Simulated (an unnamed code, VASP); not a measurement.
# Cross-check of Ti2HSe4O between VASP and the unnamed code, part 2 of 2

Aim: how closely do two programs agree when they are given the same cell, functional and k mesh?

VASP 6.6.1 and the unnamed code.

So far: The structure; the unnamed code: single point, PBE.

**3. VASP: single point, PBE**

Level of this step: PBE, no spin polarisation; plane waves and PAW (Se, Ti, O, H) (VASP).

The same cell, functional, mesh and smearing now go to VASP, with its own data sets and cutoff.

Lines of VASP's logs that name or quote its potential files are left out.

INCAR reads:

```
SYSTEM = Ti2HSe4O
PREC = Normal
ENCUT = 400
EDIFF = 1E-05
NELM = 120
ISMEAR = 0
SIGMA = 0.05
LREAL = Auto
ALGO = Fast
GGA = PE
NBANDS = 55
LORBIT = 11
LWAVE = .FALSE.
LCHARG = .FALSE.
NCORE = 4
IDIPOL = 3
LDIPOL = .TRUE.
DIPOL = 0.5 0.5 0.468
ISYM = 0
```

POSCAR reads:

```
Ti2HSe4O
1.0
    7.0720036133      0.0000000000      0.0000000000
   -3.5360018066      6.1245347847      0.0000000000
    0.0000000000      0.0000000000     22.7459416000
Se Ti O H
8 4 2 2
Direct
    0.3333333300      0.1666666700      0.3437975900
    0.3333333300      0.6666666700      0.3437975900
    0.8333333300      0.1666666700      0.3437975900
    0.8333333300      0.6666666700      0.3437975900
    0.1667119888      0.3331787790      0.4793618680
    0.1666975820      0.8334397505      0.4794315074
    0.6667036549      0.3333676670      0.4793955266
    0.6664215619      0.8331542234      0.4779005455
    0.0013653948      0.0013201730      0.4113415083
    0.9991379553      0.5002098995      0.4114892354
    0.5000714275      0.9995065110      0.4115196114
    0.4995810116      0.4988670888      0.4113991538
    0.6585494364      0.8811982137      0.6714346787
    0.6727734999      0.8796636404      0.6067825510
    0.5321724377      0.7355754698      0.6778456942
    0.8044794583      0.8678353843      0.6018877723
```

KPOINTS reads:

```
Automatic mesh
0
Gamma
3 3 1
0 0 0
```

Potentials, in the order of the species: Se, Ti, O and H (PBE family, release 64).

The run is started by

```
$ mpirun -np 4 vasp_std
```

Numbers of over 12 decimals in the logs are rounded to 6 here.

Output:

```text
[banner, memory and clock lines left out]
running    4 mpi-ranks, on    1 nodes
 distrk:  each k-point on    4 cores,    1 groups
 distr:  one band on    4 cores,    1 groups

 POSCAR found type information on POSCAR SeTiO H
 POSCAR found :  4 types and      16 ions
 LDA part: xc-table for (Slater+PW92), standard interpolation
 POSCAR, INCAR and KPOINTS ok, starting setup
 FFT: planning ... GRIDC
 FFT: planning ... GRID_SOFT
 FFT: planning ... GRID
 WAVECAR not read
 entering main loop
       N       E                     dE             d eps       ncg     rms          rms(c)
DAV:   1     0.622869465099E+03    0.62287E+03   -0.22193E+04   566   0.854E+02
DAV:   2     0.333373553917E+02   -0.58953E+03   -0.56962E+03   760   0.207E+02
DAV:   3    -0.981649837742E+02   -0.13150E+03   -0.12603E+03   749   0.102E+02
DAV:   4    -0.104671418594E+03   -0.65064E+01   -0.64782E+01   708   0.262E+01
DAV:   5    -0.104830726332E+03   -0.15931E+00   -0.15842E+00   821   0.407E+00    0.308E+01
RMM:   6    -0.958600324886E+02    0.89707E+01   -0.10500E+02   604   0.330E+01    0.155E+01
RMM:   7    -0.931159858215E+02    0.27440E+01   -0.42851E+01   582   0.233E+01    0.158E+01
RMM:   8    -0.903329449225E+02    0.27830E+01   -0.76693E+00   570   0.116E+01    0.240E+00
RMM:   9    -0.903453273597E+02   -0.12382E-01   -0.15519E+00   637   0.310E+00    0.172E+00
RMM:  10    -0.903427491503E+02    0.25782E-02   -0.31010E-01   667   0.184E+00    0.967E-01
RMM:  11    -0.903411566709E+02    0.15925E-02   -0.97220E-02   657   0.107E+00    0.586E-01
RMM:  12    -0.903349783777E+02    0.61783E-02   -0.25227E-02   671   0.579E-01    0.220E-01
RMM:  13    -0.903368927021E+02   -0.19143E-02   -0.17932E-02   689   0.355E-01    0.194E-01
RMM:  14    -0.903374200339E+02   -0.52733E-03   -0.31734E-03   709   0.190E-01    0.161E-01
[...]
RMM:  19    -0.903393190004E+02   -0.31995E-03   -0.26657E-04   664   0.437E-02    0.214E-02
RMM:  20    -0.903396065431E+02   -0.28754E-03   -0.79282E-05   593   0.279E-02    0.839E-03
RMM:  21    -0.903396940638E+02   -0.87521E-04   -0.36190E-05   525   0.131E-02    0.451E-03
RMM:  22    -0.903397734896E+02   -0.79426E-04   -0.88483E-06   409   0.850E-03    0.339E-03
RMM:  23    -0.903398334903E+02   -0.60001E-04   -0.50661E-06   382   0.552E-03    0.243E-03
RMM:  24    -0.903398685291E+02   -0.35039E-04   -0.30275E-06   301   0.431E-03    0.159E-03
RMM:  25    -0.903398848327E+02   -0.16304E-04   -0.15961E-06   277   0.391E-03    0.129E-03
RMM:  26    -0.903398912990E+02   -0.64663E-05   -0.53037E-07   212   0.271E-03
   1 F= -.90339891E+02 E0= -.90335683E+02  d E =-.841737E-02
```

Hardware: 4 MPI ranks of AMD EPYC 7R43 (Zen 3), shared host.

Parts of OUTCAR (step 3):

```text
ion  position               nearest neighbor table
   1  0.333  0.167  0.344-   9 2.55  12 2.55  11 2.56
   2  0.333  0.667  0.344-  11 2.56  12 2.56  10 2.56
   3  0.833  0.167  0.344-   9 2.56  11 2.56  10 2.56
   4  0.833  0.667  0.344-  10 2.55  12 2.56   9 2.56
   5  0.167  0.333  0.479-   9 2.55  12 2.56  10 2.57
   6  0.167  0.833  0.479-  10 2.56  11 2.56   9 2.56
   7  0.667  0.333  0.479-  10 2.56  12 2.56  11 2.56
   8  0.666  0.833  0.478-  11 2.54  12 2.55   9 2.55
   9  0.001  0.001  0.411-   1 2.55   8 2.55   5 2.55   3 2.56   4 2.56   6 2.56
  10  0.999  0.500  0.411-   4 2.55   7 2.56   3 2.56   6 2.56   2 2.56   5 2.57
  11  0.500  1.000  0.412-   8 2.54   2 2.56   3 2.56   1 2.56   6 2.56   7 2.56
  12  0.500  0.499  0.411-   8 2.55   1 2.55   7 2.56   4 2.56   5 2.56   2 2.56
  13  0.659  0.881  0.671-  15 0.98  14 1.47
  14  0.673  0.880  0.607-  16 0.98  13 1.47
  15  0.532  0.736  0.678-  13 0.98
  16  0.804  0.868  0.602-  14 0.98

 Found      5 irreducible k-points:

   k-points           NKPTS =      5   k-points in BZ     NKDIM =      5   number of bands    NBANDS=     55

   dimension x,y,z NGX =    36 NGY =   36 NGZ =  112
   dimension x,y,z NGXF=    72 NGYF=   72 NGZF=  224

   ENCUT  =  400.0 eV  29.40 Ry    5.42 a.u.  11.53 11.53 37.09*2*pi/ulx,y,z

   NELECT =      78.0000    total number of electrons

 k-points in reciprocal lattice and weights: Automatic mesh
   0.00000000  0.00000000  0.00000000       0.111
   0.33333333 -0.00000000  0.00000000       0.222
   0.00000000  0.33333333  0.00000000       0.222
  -0.33333333  0.33333333  0.00000000       0.222
   0.33333333  0.33333333  0.00000000       0.222

 dipolmoment           0.000000      0.000000     -0.006844 electrons x Angstroem

 average (electrostatic) potential at core
       1 -60.8312       2 -60.8246       3 -60.8261       4 -60.8214       5 -60.8245
       6 -60.8293       7 -60.8245       8 -60.8569       9 -33.4638      10 -33.4761
      11 -33.4670      12 -33.4618      13 -79.4411      14 -79.5354      15 -42.7340
      16 -42.7357

 E-fermi :  -2.9001

 k-point     1 :       0.0000    0.0000    0.0000
  band No.  band energies     occupation
    ...
     36      -3.9401      2.00000
     37      -3.9279      2.00000
     38      -2.9214      1.45410
     39      -2.9199      1.42463
     40      -2.9054      1.11949
     41      -2.4670      0.00000
     42      -2.4662      0.00000
     43      -2.3839      0.00000
     44      -2.3825      0.00000
     45      -2.0831      0.00000
    ...

 k-point     2 :       0.3333   -0.0000    0.0000
  band No.  band energies     occupation
    ...
     35      -4.2722      2.00000
     36      -4.2363      2.00000
     37      -3.9049      2.00000
     38      -3.7537      2.00000
     39      -3.4212      2.00000
     40      -2.7735      0.00034
     41      -2.4260      0.00000
     42      -2.1846      0.00000
     43      -2.1783      0.00000
     44      -1.6100      0.00000
    ...

 k-point     3 :       0.0000    0.3333    0.0000
  band No.  band energies     occupation
    ...
     35      -4.2910      2.00000
     36      -4.2105      2.00000
     37      -3.9071      2.00000
     38      -3.7514      2.00000
     39      -3.4218      2.00000
     40      -2.7714      0.00027
     41      -2.4256      0.00000
     42      -2.1837      0.00000
     43      -2.1797      0.00000
     44      -1.6102      0.00000
    ...

  Total       -1.8829291     -1.9038536      0.8028578      0.0524244      0.0146077     -0.1096015
  in kB       -3.0621401     -3.0961688      1.3056588      0.0852560      0.0237560     -0.1782409
  external PRESSURE =      -1.6175500 kB  Pullay stress =       0.0000000 kB

  energy-cutoff  :      400.00
  volume of cell :      985.19
      direct lattice vectors                 reciprocal lattice vectors
     7.072003613  0.000000000  0.000000000     0.141402643  0.081638854  0.000000000
    -3.536001807  6.124534785  0.000000000     0.000000000  0.163277708  0.000000000
     0.000000000  0.000000000 22.745941600     0.000000000  0.000000000  0.043963887

 POSITION                                       TOTAL-FORCE (eV/Angst)
 -----------------------------------------------------------------------------------
      1.76800      1.02076      7.82000         0.001354     -0.003939     -0.141602
     -0.00000      4.08302      7.82000        -0.014494      0.004291     -0.095309
      5.30400      1.02076      7.82000        -0.005561      0.015634     -0.110533
      3.53600      4.08302      7.82000         0.025489     -0.017560     -0.120209
      0.00087      2.04057     10.90354         0.001889     -0.000557      0.074884
     -1.76816      5.10443     10.90512         0.003851     -0.004425      0.071582
      3.53614      2.04172     10.90430         0.001726     -0.000709      0.072565
      1.76690      5.10268     10.87030         0.001058      0.000051      0.103598
      0.00499      0.00809      9.35635        -0.004898     -0.002617     -0.012692
      5.29716      3.06355      9.35971         0.000605     -0.001158     -0.003316
      0.00225      6.12151      9.36040         0.002548     -0.002908     -0.009952
      1.76904      3.05533      9.35766         0.000091      0.003444     -0.010826
      1.54135      5.39693     15.27241         0.016115      0.008123      0.052540
      1.64736      5.38753     13.80184         0.007900      0.006784      0.066462
      1.16253      4.50506     15.41824        -0.007949     -0.008754      0.035202
      2.62061      5.31509     13.69050        -0.029725      0.004300      0.027608
 -----------------------------------------------------------------------------------
    total drift:                                0.002777     -0.000388     -0.075929

  FREE ENERGIE OF THE ION-ELECTRON SYSTEM (eV)
  ---------------------------------------------------
  free  energy   TOTEN  =       -90.3398912990 eV

  energy  without entropy=      -90.3314739336  energy(sigma->0) =      -90.33568262

 vacuum level on the upper side and lower side of the slab         2.246         2.273

 total charge
# of ion       s       p       d       tot
------------------------------------------
    1        1.473   2.353   0.031   3.858
    2        1.474   2.350   0.031   3.855
    3        1.474   2.351   0.031   3.856
    4        1.473   2.351   0.031   3.856
    5        1.473   2.350   0.031   3.855
    6        1.473   2.352   0.031   3.855
    7        1.474   2.349   0.031   3.854
    8        1.475   2.355   0.033   3.863
    9        0.423   0.700   2.383   3.507
   10        0.421   0.696   2.376   3.494
   11        0.423   0.699   2.383   3.505
   12        0.423   0.700   2.383   3.507
   13        1.611   3.411   0.000   5.022
   14        1.614   3.404   0.000   5.019
   15        0.626   0.110   0.000   0.735
   16        0.621   0.108   0.000   0.730
--------------------------------------------------
tot         17.952  28.642   9.775  56.368

[... 2 further parts left out ...]
```

This run has no spin polarisation, so a moment on Ti, if there is one, isn't seen. The data set Ti keeps the semicore shell frozen, which is cheaper and a little less accurate.

**4. Comparison**

Known differences besides the potentials themselves: the data sets hold 190 valence electrons in the unnamed code (default PAW (the set named soft_2) files) and 78 in VASP; the cutoff is 420 eV in the unnamed code and 400 eV in VASP (PREC = Normal, projectors in real space); VASP leaves aspherical gradient terms in its spheres out (LASPH is not set), the unnamed code keeps them. Total energies have different zeros and are not compared.

Forces on 7 of the 16 atoms, those with the largest forces and the largest differences (eV/Å; atoms numbered as in POSCAR):

| atom | unnamed code x, y, z | VASP x, y, z |
| --- | --- | --- |
| Se1 | 0.001, -0.004, -0.180 | 0.001, -0.004, -0.142 |
| Se3 | -0.005, 0.015, -0.149 | -0.006, 0.016, -0.111 |
| Se4 | 0.026, -0.018, -0.159 | 0.025, -0.018, -0.120 |
| O13 | -0.026, -0.137, -0.059 | 0.016, 0.008, 0.053 |
| O14 | 0.153, -0.012, 0.179 | 0.008, 0.007, 0.066 |
| H15 | 0.065, 0.147, -0.017 | -0.008, -0.009, 0.035 |
| H16 | -0.202, 0.012, 0.063 | -0.030, 0.004, 0.028 |

The forces differ by 55 meV/Å r.m.s., which is 123.3 % of the r.m.s. force of 0.04 eV/Å (both taken over all components).

**5. What the set-up changes**

Further runs change the set-up of one program: the unnamed code's method, potentials or start, or VASP's data sets, cutoff or form of LDA. The table gives the unnamed code less VASP for each quantity, since a change that brings one quantity closer may part another.

| run | r.m.s. force difference (meV/Å) |
| --- | --- |
| as above | 55 |
| unnamed code's larger PAW set (cutoff 1000 eV) | 65 |
| norm-conserving potentials (cutoff 1240 eV) | 60 |

Wall times of the further runs, in the table's order: the unnamed code 54 s and the unnamed code 60 s, on 4 threads of Intel Xeon Platinum 8488C (Sapphire Rapids), shared host.

**6. Results**

| Quantity | Value |
| --- | --- |
| r.m.s. force difference (single point, PBE) | 55 meV/Å |

**Reading.** The r.m.s. force difference is 55 meV/Å (single point, PBE), beyond the 12 meV/Å picked in this series as the mark of a large difference. For single point, PBE, no further run moves any of the tabulated differences by more than a quarter of its size. Such differences can come from data sets, numerical settings and the points named under the comparisons, not from the functional's error against experiment.

**Rerun: LASPH was left off**

The input of VASP's single point in step 3 doesn't set LASPH, which is off by default. Inside the PAW spheres, exchange and correlation then miss part of what the density's non-spherical shape contributes. That usually matters most for d and f shells, such as those of Ti, and VASP doesn't warn of it.

The rerun turns LASPH on. Its thresholds are tighter too, and the first input is also run with tightened thresholds, to tell their effect from the setting's. Changes to INCAR:

```diff
-EDIFF = 1E-05
+EDIFF = 1E-08
-NELM = 120
+NELM = 300
+LASPH = .TRUE.
```

Started by `mpirun -np 4 vasp_std`, it ends with:

```text
RMM:  32    -0.903989002075E+02   -0.74036E-07   -0.26361E-09   355   0.161E-04    0.483E-05
RMM:  33    -0.903989002278E+02   -0.20316E-07   -0.73377E-10   283   0.105E-04    0.276E-05
RMM:  34    -0.903989002367E+02   -0.88517E-08   -0.23394E-10   237   0.796E-05
   1 F= -.90398900E+02 E0= -.90394695E+02  d E =-.841061E-02
```

The runs side by side:

| run | LASPH | largest force (eV/Å) |
| --- | --- | --- |
| first run | off | 0.142 |
| tighter thresholds | off | 0.142 |
| rerun | on | 0.139 |

The first run was on 4 MPI ranks of AMD EPYC 7R43 (Zen 3), shared host. The new runs used another build of VASP 6.6.1, on 4 MPI ranks of AMD EPYC (Zen 4) in a virtual machine, shared host.

Single force components change by up to 0.022 eV/Å. These values supersede the first ones. Other numbers and conclusions above still rest on the first settings, and may be off too.

The r.m.s. difference from the unnamed code's forces, the unnamed code on PAW, goes from 55 to 51 meV/Å. The r.m.s. difference from the unnamed code's forces, the unnamed code on PAW accurate, goes from 65 to 61 meV/Å. The r.m.s. difference from the unnamed code's forces, the unnamed code on NC, goes from 60 to 55 meV/Å.

[Lines on the potential files, build, host, timing and source positions are cut from VASP's logs without a mark.]

[Logs are printed without paths, hosts, clocks, repeated set-up lines and the standing remarks that a program may print on its own settings, such as how far it seeks lower states.]

[Hosts, paths, dates, database ids (printed as entryN), source tags and the programs' standing remarks are cut or masked in the printed files.]
